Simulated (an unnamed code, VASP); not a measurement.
# CuOs (Cu-Os-Os-Cu stack, (111) layers) in two plane-wave programs, part 2 of 3

Wanted: the spread between two codes on one cell, functional and k mesh. The cell is taken from a series of runs on this material, whose earlier steps may have relaxed, scaled, displaced or heated it; both programs get it as it stands.

VASP 6.6.1 and the unnamed code.

So far: The structure; VASP: zone-centre phonons, PBE.

## 2. VASP: zone-centre phonons, PBE (continued)

Level of this step: PBE; plane waves and PAW (Cu, Os) (VASP).

OUTCAR, selected parts (step 2):

```text
ion  position               nearest neighbor table
   1  0.000  0.000  0.150-   3 2.69   3 2.69   3 2.69
   2  0.000  0.000  0.326-   4 2.69   4 2.69   4 2.69
   3  0.333  0.667  0.209-   4 2.63   4 2.63   4 2.63   1 2.69   1 2.69   1 2.69
   4  0.667  0.333  0.266-   3 2.63   3 2.63   3 2.63   2 2.69   2 2.69   2 2.69

  LATTYP: Found a hexagonal cell.
 ALAT       =     2.6824061672
 C/A-ratio  =    13.8210243700

 Subroutine GETGRP returns: Found 12 space group operations
 (whereof  6 operations were pure point group operations)

The static configuration has the point symmetry C_3v.
 The point group associated with its full space group is D_3d.

 Found     10 irreducible k-points:

   k-points           NKPTS =     10   k-points in BZ     NKDIM =     10   number of bands    NBANDS=     25

   dimension x,y,z NGX =    24 NGY =   24 NGZ =  300
   dimension x,y,z NGXF=    48 NGYF=   48 NGZF=  600

   ENCUT  =  600.0 eV  44.10 Ry    6.64 a.u.   5.36  5.36 74.05*2*pi/ulx,y,z

   NELECT =      38.0000    total number of electrons

 k-points in reciprocal lattice and weights: Automatic mesh
   0.00000000  0.00000000  0.00000000       0.016
   0.12500000 -0.00000000  0.00000000       0.094
   0.25000000 -0.00000000  0.00000000       0.094
   0.37500000 -0.00000000  0.00000000       0.094
   0.50000000 -0.00000000  0.00000000       0.047
   0.12500000  0.12500000  0.00000000       0.094
   0.25000000  0.12500000  0.00000000       0.188
   0.37500000  0.12500000  0.00000000       0.188
   0.25000000  0.25000000  0.00000000       0.094
   0.37500000  0.25000000  0.00000000       0.094

 dipolmoment           0.000000      0.000000     -0.000001 electrons x Angstroem

 average (electrostatic) potential at core
       1 -72.8065       2 -72.8065       3 -54.3366       4 -54.3366

  Total        0.1506377      0.1506377     -0.1991776      0.0000000      0.0000000     -0.0000000
  in kB        1.0447198      1.0447198     -1.3813592      0.0000000      0.0000000     -0.0000000
  external PRESSURE =       0.2360268 kB  Pullay stress =       0.0000000 kB

  energy-cutoff  :      600.00
  volume of cell :      231.02
      direct lattice vectors                 reciprocal lattice vectors
     2.682406167  0.000000000  0.000000000     0.372799620  0.215235961  0.000000000
    -1.341203084  2.323031884  0.000000000     0.000000000  0.430471922  0.000000000
     0.000000000  0.000000000 37.073601007     0.000000000  0.000000000  0.026973371

 POSITION                                       TOTAL-FORCE (eV/Angst)
 -----------------------------------------------------------------------------------
      0.00000      0.00000      5.55568        -0.000000      0.000000     -0.026345
      0.00000      0.00000     12.08112         0.000000      0.000000      0.026345
     -0.00000      1.54869      7.75790         0.000000      0.000000      0.169473
      1.34120      0.77434      9.87890         0.000000     -0.000000     -0.169473
 -----------------------------------------------------------------------------------
    total drift:                               -0.000000     -0.000000     -0.000190

 Eigenvectors and eigenvalues of the dynamical matrix
 ----------------------------------------------------

   1 f  =    6.574256 THz    41.307270 2PiTHz  219.293581 cm-1    27.188927 meV
             X         Y         Z           dx          dy          dz
      0.000000  0.000000  5.555679     0.000000    0.000000   -0.209792
      0.000000  0.000000 12.081121     0.000000   -0.000000    0.209792
     -0.000000  1.548688  7.757905     0.000000    0.000000    0.675268
      1.341203  0.774344  9.878895    -0.000000   -0.000000   -0.675268

   2 f  =    5.699321 THz    35.809891 2PiTHz  190.108889 cm-1    23.570488 meV
             X         Y         Z           dx          dy          dz
      0.000000  0.000000  5.555679     0.000000    0.000000   -0.015638
      0.000000  0.000000 12.081121     0.000000   -0.000000   -0.015638
     -0.000000  1.548688  7.757905     0.000000    0.000000    0.706934
      1.341203  0.774344  9.878895    -0.000000   -0.000000    0.706934

   3 f  =    4.268042 THz    26.816901 2PiTHz  142.366566 cm-1    17.651197 meV
             X         Y         Z           dx          dy          dz
      0.000000  0.000000  5.555679     0.000000   -0.000000   -0.675268
      0.000000  0.000000 12.081121    -0.000000   -0.000000    0.675268
     -0.000000  1.548688  7.757905    -0.000000   -0.000000   -0.209792
      1.341203  0.774344  9.878895    -0.000000    0.000000    0.209792

   4 f  =    3.251526 THz    20.429942 2PiTHz  108.459242 cm-1    13.447226 meV
             X         Y         Z           dx          dy          dz
      0.000000  0.000000  5.555679     0.077535   -0.000000   -0.000000
      0.000000  0.000000 12.081121    -0.077535    0.000000   -0.000000
     -0.000000  1.548688  7.757905    -0.702843    0.000000    0.000000
      1.341203  0.774344  9.878895     0.702843   -0.000000    0.000000

   5 f  =    3.251526 THz    20.429942 2PiTHz  108.459242 cm-1    13.447226 meV
             X         Y         Z           dx          dy          dz
      0.000000  0.000000  5.555679     0.000000    0.077535    0.000000
      0.000000  0.000000 12.081121    -0.000000   -0.077535   -0.000000
     -0.000000  1.548688  7.757905    -0.000000   -0.702843    0.000000
      1.341203  0.774344  9.878895     0.000000    0.702843   -0.000000

   6 f  =    2.210744 THz    13.890514 2PiTHz   73.742483 cm-1     9.142898 meV
             X         Y         Z           dx          dy          dz
      0.000000  0.000000  5.555679    -0.608498   -0.000003   -0.000000
      0.000000  0.000000 12.081121    -0.608498   -0.000003    0.000000
     -0.000000  1.548688  7.757905     0.360181    0.000002    0.000000
      1.341203  0.774344  9.878895     0.360181    0.000002    0.000000

   7 f  =    2.210744 THz    13.890514 2PiTHz   73.742483 cm-1     9.142898 meV
             X         Y         Z           dx          dy          dz
      0.000000  0.000000  5.555679    -0.000003    0.608498   -0.000000
      0.000000  0.000000 12.081121    -0.000003    0.608498    0.000000
     -0.000000  1.548688  7.757905     0.000002   -0.360181   -0.000000
      1.341203  0.774344  9.878895     0.000002   -0.360181    0.000000

   8 f  =    1.798232 THz    11.298627 2PiTHz   59.982574 cm-1     7.436888 meV
             X         Y         Z           dx          dy          dz
      0.000000  0.000000  5.555679    -0.702843    0.000001   -0.000000
      0.000000  0.000000 12.081121     0.702843   -0.000001    0.000000
     -0.000000  1.548688  7.757905    -0.077535    0.000000    0.000000
      1.341203  0.774344  9.878895     0.077535   -0.000000    0.000000

   9 f  =    1.798232 THz    11.298627 2PiTHz   59.982574 cm-1     7.436888 meV
             X         Y         Z           dx          dy          dz
      0.000000  0.000000  5.555679     0.000001    0.702843    0.000000
      0.000000  0.000000 12.081121    -0.000001   -0.702843   -0.000000
     -0.000000  1.548688  7.757905     0.000000    0.077535   -0.000000
      1.341203  0.774344  9.878895    -0.000000   -0.077535    0.000000

  10 f/i=    0.022901 THz     0.143890 2PiTHz    0.763887 cm-1     0.094710 meV
             X         Y         Z           dx          dy          dz
      0.000000  0.000000  5.555679    -0.015373   -0.359853    0.000000
      0.000000  0.000000 12.081121    -0.015373   -0.359853    0.000000
     -0.000000  1.548688  7.757905    -0.025971   -0.607944   -0.000000
      1.341203  0.774344  9.878895    -0.025971   -0.607944    0.000000

  11 f/i=    0.022901 THz     0.143890 2PiTHz    0.763887 cm-1     0.094710 meV
             X         Y         Z           dx          dy          dz
      0.000000  0.000000  5.555679    -0.359853    0.015373    0.000000
      0.000000  0.000000 12.081121    -0.359853    0.015373   -0.000000
     -0.000000  1.548688  7.757905    -0.607944    0.025971   -0.000000
      1.341203  0.774344  9.878895    -0.607944    0.025971   -0.000000

  12 f/i=    9.375290 THz    58.906681 2PiTHz  312.725996 cm-1    38.773065 meV
             X         Y         Z           dx          dy          dz
      0.000000  0.000000  5.555679     0.000000   -0.000000   -0.706934
      0.000000  0.000000 12.081121     0.000000   -0.000000   -0.706934
     -0.000000  1.548688  7.757905     0.000000   -0.000000   -0.015638
      1.341203  0.774344  9.878895     0.000000   -0.000000   -0.015638

 ELASTIC MODULI CONTR FROM IONIC RELAXATION (kBar)
 Direction    XX          YY          ZZ          XY          YZ          ZX
 --------------------------------------------------------------------------------
 XX        -407.5439   -272.1412     11.6924     -0.0000    100.2410      0.0000
 YY        -272.1412   -407.5439     11.6924     -0.0000   -100.2410     -0.0000
 ZZ          11.6924     11.6924    -69.4344      0.0000     -0.0000     -0.0000
 XY          -0.0000     -0.0000      0.0000    -67.7013      0.0000    118.1355
 YZ         100.2410   -100.2410     -0.0000      0.0000   -164.8506     -0.0000
 ZX           0.0000     -0.0000     -0.0000    118.1355     -0.0000   -219.2779
 --------------------------------------------------------------------------------

 vacuum level on the upper side and lower side of the slab         3.034         3.034
```

Energies printed during the response cycles are not total energies of the cell.

## A fault in the set-up: the dipole correction in a response run

The input of VASP's phonon run of CuOs at PBE with ENCUT = 600 combines linear response (IBRION = 8) with the dipole correction (LDIPOL). VASP doesn't warn of that, but in this version the combination can spoil the modes that move atoms along the normal. The modes show it: a free slab can be moved in any direction at no cost, so three of them must be zero, yet only two lie within 10 cm⁻¹ of zero.

The rerun leaves the dipole correction out. Changes to INCAR:

```diff
-LDIPOL = .TRUE.
-IDIPOL = 3
-DIPOL = 0.5 0.5 0.238
-LVHAR = .TRUE.
-KPAR = 2
+KPAR = 4
```

KPAR shares the k points among the ranks. The runs of the test:

| run | LDIPOL |
| --- | --- |
| first run | on |
| rerun | off |
| finite displacements | on |

The modes in cm⁻¹, with imaginary ones negative and each column sorted, so that a row need not be the same vibration throughout:

| no. | first run | rerun | finite displacements |
| --- | --- | --- | --- |
| 1 | -312.7 | -0.8 | -0.2 |
| 2 | -0.8 | -0.8 | -0.1 |
| 3 | -0.8 | -0.7 | -0.1 |
| 4 | 60.0 | 60.0 | 61.6 |
| 5 | 60.0 | 60.0 | 61.6 |
| 6 | 73.7 | 73.7 | 73.9 |
| 7 | 73.7 | 73.7 | 73.9 |
| 8 | 108.5 | 108.5 | 108.8 |
| 9 | 108.5 | 108.5 | 108.8 |
| 10 | 142.4 | 142.1 | 141.2 |
| 11 | 190.1 | 169.3 | 168.6 |
| 12 | 219.3 | 219.3 | 219.2 |

Finite displacements (IBRION = 6) are an independent check, and do work with the dipole correction. Row by row, the rerun and that check differ by at most 1.7 cm⁻¹. Differences are taken before rounding. The first run was on 2 MPI ranks of Intel Xeon Platinum 8488C (Sapphire Rapids), shared host. The new runs used another build of VASP 6.6.1, on 4 MPI ranks of AMD EPYC (Zen 3) in a virtual machine, shared host.

Row by row, the first run and the rerun differ most at no. 1 (-312.7 against -0.8 cm⁻¹) and no. 11 (190.1 against 169.3 cm⁻¹). The new values replace the first ones. Whatever else rests on the first run is still printed as it gave it, and may be off too.

[end of part 2 of 3]

[Lines on the potential files, build, host, timing and source positions are cut from VASP's logs without a mark.]

[Logs are printed without paths, hosts, clocks, repeated set-up lines and the standing remarks that a program may print on its own settings, such as how far it seeks lower states.]

[Hosts, paths, dates, database ids (printed as entryN), source tags and the programs' standing remarks are cut or masked in the printed files.]

[VASP runs that did not converge can be left out without a line of their own.]
